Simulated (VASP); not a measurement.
# Bi in VASP: vibrations by perturbation theory with PBE

Aim: the vibrations by perturbation theory of Bi with PBE.

Program: VASP 6.6.1. These are calculated values, not measurements. Logs are shortened: lines on timing, memory, paths and dates and some standing lists are left out, and cuts for length are marked.

**1. The cell of the first run**

The cell holds a sheet with vacuum, 2 atoms: a = 4.558 Å, b = 4.396 Å, c = 27.260 Å, α = 90.00°, β = 90.00°, γ = 121.22°.

**2. Vibrations by perturbation theory, PBE (zone-centre modes at uniaxial strain +5.0 %)**

The input, INCAR:

```
ALGO = Normal ; DIPOL = 0.5 0.5 0.367
EDIFF = 1E-8 ; ENCUT = 520
GGA = PE ; IBRION = 8
IDIPOL = 3 ; ISIF = 2
ISMEAR = 0 ; LASPH = True
LCHARG = True ; LDIPOL = True
LREAL = False ; LWAVE = False
NBANDS = 22 ; NELM = 80
NSW = 1 ; PREC = Accurate
SIGMA = 0.01
```

The input, KPOINTS:

```
k-points
0
Gamma
  9 9 1
```

The input, POSCAR:

```
Bi
1.0
    4.5581130990      0.0000000000      0.0000000000
   -2.2790565495      3.7594683212      0.0000000000
    0.0000000000      0.0000000000     27.2600000000
Bi
2
Direct
    0.3309173675      0.6618347349      0.3976996201
    0.6690826325      0.3381652651      0.3359760952
```

Potentials or basis: VASP PAW PBE potentials, release 64 (Bi_d).

Run with:

```sh
cat potpaw_PBE.64/Bi_d/POTCAR > POTCAR
mpirun -np 1 vasp_std > vasp.out
```

OUTCAR:

```text
EDIFF = 1E-8
   ENCUT = 520
   GGA = PE
   IBRION = 8
   ISIF = 2
   ISMEAR = 0
   LASPH = True
   LREAL = False
   NELM = 80
   NSW = 1
   PREC = Accurate

 ion  position               nearest neighbor table
   1  0.331  0.662  0.398-   2 3.05   2 3.08   2 3.08
   2  0.669  0.338  0.336-   1 3.05   1 3.08   1 3.08

  Warning from LATTYP: Monoclinic adjustment (A1->A3, A2->A1, A3->A2)!
  LATTYP: Found a base centered orthorhombic cell.
 ALAT       =     4.5581130990
 B/A-ratio  =     1.6495721978
 C/A-ratio  =     5.9805448895

  Lattice vectors:

 A1 = (   2.2790565495,  -3.7594683212,   0.0000000000)
 A2 = (   2.2790565495,   3.7594683212,   0.0000000000)
 A3 = (   0.0000000000,   0.0000000000,  27.2600000000)

Analysis of symmetry for initial positions (statically):
=====================================================================
 Subroutine PRICEL returns:
 Original cell was already a primitive cell.

 Routine SETGRP: Setting up the symmetry group for a
 base centered orthorhombic supercell.

 Subroutine GETGRP returns: Found  4 space group operations
 (whereof  2 operations were pure point group operations)
 out of a pool of  8 trial point group operations.

The static configuration has the point symmetry C_1h.
 The point group associated with its full space group is C_2h.

Analysis of symmetry for dynamics (positions and initial velocities):
=====================================================================
 Subroutine PRICEL returns:
 Original cell was already a primitive cell.

 Routine SETGRP: Setting up the symmetry group for a
 base centered orthorhombic supercell.

 Subroutine GETGRP returns: Found  4 space group operations
 (whereof  2 operations were pure point group operations)
 out of a pool of  8 trial point group operations.

The dynamic configuration has the point symmetry C_1h.
 The point group associated with its full space group is C_2h.

 Subroutine INISYM returns: Found  4 space group operations
 (whereof  2 operations are pure point group operations),
 and found     1 'primitive' translations

----------------------------------------------------------------------------------------

                                     Primitive cell

  volume of cell :     467.1296

  direct lattice vectors                    reciprocal lattice vectors
     4.558113099  0.000000000  0.000000000     0.219389027  0.132997530  0.000000000
    -2.279056549  3.759468321  0.000000000     0.000000000  0.265995060  0.000000000
     0.000000000  0.000000000 27.260000000     0.000000000  0.000000000  0.036683786

  length of vectors
     4.558113099  4.396328106 27.260000000     0.256553870  0.265995060  0.036683786

  position of ions in fractional coordinates (direct lattice)
     0.330917367  0.661834735  0.397699620
     0.669082633  0.338165265  0.335976095

  ion indices of the primitive-cell ions
   primitive index   ion index
                 1           1
                 2           2

----------------------------------------------------------------------------------------

 KPOINTS: k-points

Automatic generation of k-mesh.
 Grid dimensions read from file:
 generate k-points for:    9    9    1

 Generating k-lattice:

  Cartesian coordinates                     Fractional coordinates (reciprocal lattice)
     0.024376559  0.014777503  0.000000000     0.111111111  0.000000000  0.000000000
     0.000000000  0.029555007  0.000000000     0.000000000  0.111111111  0.000000000
     0.000000000  0.000000000  0.036683786     0.000000000  0.000000000  1.000000000

  Length of vectors
     0.028505986  0.029555007  0.036683786

  Shift w.r.t. Gamma in fractional coordinates (k-lattice)
     0.000000000  0.000000000  0.000000000

 Subroutine IBZKPT returns following result:
 ===========================================

 Found     25 irreducible k-points:

 Following reciprocal coordinates:
            Coordinates               Weight
  0.000000  0.000000  0.000000      1.000000
  0.111111  0.000000  0.000000      4.000000
  0.222222  0.000000  0.000000      4.000000
  0.333333  0.000000  0.000000      4.000000
  0.444444  0.000000  0.000000      4.000000
  0.000000  0.111111  0.000000      2.000000
[... 48 lines left out ...]
   NUPDOWN=      -1.0000    fix difference up-down
   EMIN   =  10.00;   EMAX   =-10.00  energy-range for DOS
   EFERMI =   0.00;   METHOD = LEGACY
   ISMEAR =     0;   SIGMA  =   0.01  broadening in eV -4-tet -1-fermi 0-gaus
   EFERMI_NEDOS =   21; number of points for ismear=-14 and -15
   IALGO  =     38    algorithm
   IMIX   =      4    mixing-type and parameters
     AMIX     =   0.40;   BMIX     =  1.00
     AMIX_MAG =   1.60;   BMIX_MAG =  1.00
  volume/ion in A,a.u.               =     233.56      1576.17
  Fermi-wavevector in a.u.,A,eV,Ry     =   0.655596  1.238896  5.847863  0.429806
  Thomas-Fermi vector in A             =   1.726521
   LORBIT       =      0    0 simple, 1 ext, 2 COOP (PROOUT), +10 PAW based schemes
   GGA     = PE    functional components
   LHFCALC =     F    Hartree Fock is set to
   AEXX    =    0.0000 exact exchange contribution
   IVDW    =     0    specifies the selected vdW correction
   LEPSILON=     F    determine dielectric tensor
   LRPA    =     F    only Hartree local field effects (RPA)
 non-spin polarized calculation
 Gauss-broadening in eV      SIGMA  =   0.01
  energy-cutoff  :      520.00
  volume of cell :      467.13
 maximum number of plane-waves:     12629
 NGX is ok and might be reduce to    36
   NGX = 17   NGY = 17   NGZ =101

 dipolmoment           0.000000      0.000000     -0.000003 electrons x Angstroem

--------------------------------------- Ionic step        1  -------------------------------------------

 number of electron      29.9999998 magnetization

 dipolmoment           0.000000      0.000000      0.000000 electrons x Angstroem

 Free energy of the ion-electron system (eV)
  ---------------------------------------------------
  ext. energy  EPLUGINS =         0.00000000
  ---------------------------------------------------
  free energy    TOTEN  =        -7.52275355 eV

  energy without entropy =       -7.52275355  energy(sigma->0) =       -7.52275355

 E-fermi :  -2.6242     XC(G=0):  -1.9660

 val. band max:       -2.7086551042   @ k =   0.0000   0.0000   0.0000
 cond. band min:      -2.3300265653   @ k =   0.0000   0.0000   0.0000
 fundamental gap:      0.3786285388
 Fermi energy:        -2.6242107173

 k-point     1 :       0.0000    0.0000    0.0000
  band No.  band energies     occupation
      1     -25.2318      2.00000
      2     -25.2204      2.00000
      3     -25.1165      2.00000
      4     -25.1067      2.00000
      5     -25.0802      2.00000
      6     -24.9541      2.00000
[... 589 lines left out ...]
     21       3.3864      0.00000
     22       3.7120      0.00000

 [... further k-points ...]

------------------------ aborting loop because EDIFF is reached ----------------------------------------

 vacuum level on the upper side and lower side of the slab       (xc-potential included)        -0.008        -0.008

  FORCE on cell =-STRESS in cart. coord.  units (eV):
  Direction    XX          YY          ZZ          XY          YZ          ZX
  --------------------------------------------------------------------------------------
  -------------------------------------------------------------------------------------
  Total       -1.1607185     -0.3472387     -0.0073988      0.0000000      0.0002825      0.0000000
  in kB       -3.9810729     -1.1909715     -0.0253766      0.0000000      0.0009690      0.0000000
  external PRESSURE =      -1.7324736 kB  Pullay stress =       0.0000000 kB

 VOLUME and BASIS-vectors are now :
 -----------------------------------------------------------------------------
  energy-cutoff  :      520.00
  volume of cell :      467.13
      direct lattice vectors                 reciprocal lattice vectors
     4.558113099  0.000000000  0.000000000     0.219389027  0.132997530  0.000000000
    -2.279056549  3.759468321  0.000000000     0.000000000  0.265995060  0.000000000
     0.000000000  0.000000000 27.260000000     0.000000000  0.000000000  0.036683786

 POSITION                                       TOTAL-FORCE (eV/Angst)
 -----------------------------------------------------------------------------------
      0.00000      2.48815     10.84129         0.000000     -0.000096      0.014364
      2.27906      1.27132      9.15871         0.000000      0.000096     -0.014364
 -----------------------------------------------------------------------------------
    total drift:                               -0.000000     -0.000002     -0.000009

  FREE ENERGIE OF THE ION-ELECTRON SYSTEM (eV)
  ---------------------------------------------------
  free  energy   TOTEN  =        -7.5227535501 eV

  energy  without entropy=       -7.5227535501  energy(sigma->0) =       -7.52275355

[... ionic steps 2 to 3 ...]

--------------------------------------- Ionic step        4  -------------------------------------------

------------------------ aborting loop because EDIFF is reached ----------------------------------------

--------------------------------------- Ionic step        5  -------------------------------------------

------------------------ aborting loop because EDIFF is reached ----------------------------------------

--------------------------------------- Ionic step        6  -------------------------------------------

 Free energy of the ion-electron system (eV)
  ---------------------------------------------------
  ---------------------------------------------------
  free energy    TOTEN  =        -0.35419019 eV

  energy without entropy =       -0.35419019

------------------------ aborting loop because EDIFF is reached ----------------------------------------

 INTERNAL STRAIN TENSOR  FOR ION    1  DIRECTION 3   (eV/Angst):
 -----------------------------------------------------------------------------
    -7.25239  0.00000  0.00000
     0.00000 -6.86263  0.40837
     0.00000  0.40853-12.83570

 INTERNAL STRAIN TENSOR FOR ION    2 for displacements in x,y,z  (eV/Angst):
          X           Y           Z          XY          YZ          ZX
  --------------------------------------------------------------------------------
  x     0.00000     0.00000     0.00000     2.81745     0.00000     7.33924
  y     2.98226    -3.95067    -0.42078     0.00000     7.35914     0.00000
  z     7.25239     6.86263    12.83570     0.00000    -0.40853     0.00000

 SECOND DERIVATIVES (NOT SYMMETRIZED)
 ------------------------------------
               1X          1Y          1Z          2X          2Y          2Z
  1X    -4.439383    0.000000    0.000000    4.439383    0.000000    0.000000
  1Y     0.000000   -4.692053    0.254942    0.000000    4.692053   -0.254942
  1Z     0.000000    0.255306   -7.033637    0.000000   -0.255306    7.033637
  2X     4.439383    0.000000    0.000000   -4.439383    0.000000    0.000000
  2Y     0.000000    4.692053   -0.254942    0.000000   -4.692053    0.254942
  2Z     0.000000   -0.255306    7.033637    0.000000    0.255306   -7.033637

 Eigenvectors and eigenvalues of the dynamical matrix
 ----------------------------------------------------

   1 f  =    4.063965 THz    25.534642 2PiTHz  135.559265 cm-1    16.807199 meV
             X         Y         Z           dx          dy          dz
      0.000000  2.488147 10.841292    -0.000000   -0.075711    0.703042
      2.279057  1.271322  9.158708     0.000000    0.075711   -0.703042
[... 11 lines left out ...]
   4 f  =    0.000000 THz     0.000000 2PiTHz    0.000002 cm-1     0.000000 meV
             X         Y         Z           dx          dy          dz
      0.000000  2.488147 10.841292     0.669167   -0.228503   -0.001183
      2.279057  1.271322  9.158708     0.669167   -0.228503   -0.001183

   5 f/i=    0.000000 THz     0.000000 2PiTHz    0.000002 cm-1     0.000000 meV
             X         Y         Z           dx          dy          dz
      0.000000  2.488147 10.841292    -0.228496   -0.669163    0.003333
      2.279057  1.271322  9.158708    -0.228496   -0.669163    0.003333

   6 f/i=    0.000000 THz     0.000000 2PiTHz    0.000002 cm-1     0.000000 meV
             X         Y         Z           dx          dy          dz
      0.000000  2.488147 10.841292     0.002196    0.002773    0.707098
      2.279057  1.271322  9.158708     0.002196    0.002773    0.707098

--------------------------------------------------------------------------------------------------------

 ELASTIC MODULI CONTR FROM IONIC RELAXATION (kBar)
 Direction    XX          YY          ZZ          XY          YZ          ZX
 --------------------------------------------------------------------------------
 XX         -33.3621    -15.4707    -45.5000     -0.0000    -16.0125     -0.0000
 YY         -15.4707    -33.0019    -42.8325      0.0000     21.2797      0.0000
 ZZ         -45.5000    -42.8325    -80.3416     -0.0000      2.3160     -0.0000
 XY          -0.0000      0.0000     -0.0000     -6.1329     -0.0000    -15.9756
 YZ         -16.0125     21.2797      2.3160     -0.0000    -39.5881     -0.0000
 ZX          -0.0000      0.0000     -0.0000    -15.9756     -0.0000    -41.6153
 --------------------------------------------------------------------------------

 vacuum level on the upper side and lower side of the slab         1.558         1.558
```

Run time: 41 min. Hardware: 1 thread of Intel Xeon Platinum 8488C (Sapphire Rapids), shared host; peak memory 1.3 GiB.

What came out:

| Quantity | Value |
| --- | --- |
| Highest phonon frequency at Γ | 136 cm⁻¹ |

Phonon frequencies in cm⁻¹ (negative: imaginary):
```tsv
q point	frequencies
(0.000, 0.000, 0.000)	0 0 0 107 110 136
```

Caveat: the cell differs from its parent crystal (zone-centre modes at uniaxial strain +5.0 %); spin-orbit coupling is left out, which moves the levels of the heavy elements.

A second look at the settings:

A setting needs another look in the VASP run above. The input combines linear response with the dipole correction (LDIPOL). VASP 6.6.1 accepts that, but its response along the slab's normal is then wrong, which can show as a false mode. The response step should run without the correction, or use finite differences.

The run was repeated with DIPOL, IDIPOL and LDIPOL removed from the response step, and nothing else changed.

|  | first run | second run |
| --- | --- | --- |
| lowest mode of the calculated cell (cm⁻¹) | 0 | 0 |
| highest mode of the calculated cell (cm⁻¹) | 136 | 135 |

Here the values hardly move, which could only be known by checking.

Both runs used VASP 6.6.1, the later one in a build with local bug fixes that don't change this comparison. The second took 73 min on one core of an Intel Xeon Platinum 8375C, on a shared host.
